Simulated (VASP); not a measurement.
Set up this calculation in VASP 6.6.1, as the native input.

* Task: single point
* Functional: PBE
* Potentials or basis: VASP PAW PBE potentials, release 64 (Eu, K_sv)
* Cutoff: 520 eV
* k mesh: 5 × 5 × 5
* Occupations: fermi-dirac, width 0.05 eV
* Spin: collinear spin, ferromagnetic start
* Starting moments: [7.0, 7.0, 7.0, 0.0] μB
* Dipole correction: no
* Further INCAR settings: ALGO = Normal; EDIFF = 1e-06; NBANDS = 42

The structure of KEu3 lies in POSCAR:

```
KEu3
1.0
    0.0000000000      4.7567599355      4.7567599355
    4.7567599355      0.0000000000      4.7567599355
    4.7567599355      4.7567599355      0.0000000000
Eu K
3 1
Direct
    0.5000000000      0.5000000000      0.5000000000
    0.7500000000      0.7500000000      0.7500000000
    0.2500000000      0.2500000000      0.2500000000
    0.0000000000      0.0000000000      0.0000000000
```

One way to write it, as run:

INCAR

```
PREC = Accurate
ENCUT = 520
EDIFF = 1E-6
ISMEAR = -1
SIGMA = 0.05
LREAL = F
LASPH = T
NELM = 150
ALGO = Normal
ISIF = 2
LWAVE = F
LCHARG = F
ISPIN = 2
MAGMOM = 7 7 7 0
LORBIT = 11
LMAXMIX = 6
GGA = PE
NBANDS = 42
```

KPOINTS

```
Automatic mesh
0
Gamma
  5 5 5
```

Potentials or basis: VASP PAW PBE potentials, release 64 (Eu, K_sv).

Launch:

```console
$ cat potpaw_PBE.64/Eu/POTCAR potpaw_PBE.64/K_sv/POTCAR > POTCAR
$ mpirun -np 1 vasp_std > vasp.out
```

It gave:

```json
{"Pressure": "-1.0 GPa", "Net moment": "22.32 μB per cell", "Site moments": "Eu +6.74; K +0.01 μB", "Valence electrons inside the program's atomic spheres": "Eu 14.73; K 7.56"}
```

Caveat: the highest band isn't always empty, so the run may have too few bands.

Wall time 12 min on 1 thread of Intel(R) Xeon(R) Platinum 8488C (Sapphire Rapids) (shared host), peak memory 0.53 GiB.

A second look at the settings:

There is a warning in the output of the VASP run above:

```
Your highest band is occupied at some k-points! Unless you are
performing a calculation for an insulator or semiconductor, without
unoccupied bands, you have included TOO FEW BANDS!! Please increase
the parameter NBANDS in file INCAR to ensure that the highest band
is unoccupied at all k-points. It is always recommended to include
a few unoccupied bands to accelerate the convergence of
molecular-dynamics runs (even for insulators or semiconductors),
since the presence of unoccupied bands improves wavefunction
prediction and helps to suppress 'band-crossings'.
```

With 42 bands the highest one wasn't always empty. A run without an empty band can't tell whether further states should be occupied, and if they should, its results are off.

The run was repeated with this line in the INCAR, all else as before:

```
NBANDS = 59
```

The warning no longer appears.

|  | first run | second run |
| --- | --- | --- |
| pressure (GPa) | -0.96 | -0.94 |
| size of the cell's net moment (μB) | 22.32 | 22.33 |

Here the values hardly move, which could only be known by checking.

Both runs used VASP 6.6.1, the later one in a build with local bug fixes. The second took 12 min on one core of an Intel Xeon Platinum 8375C, on a shared host.
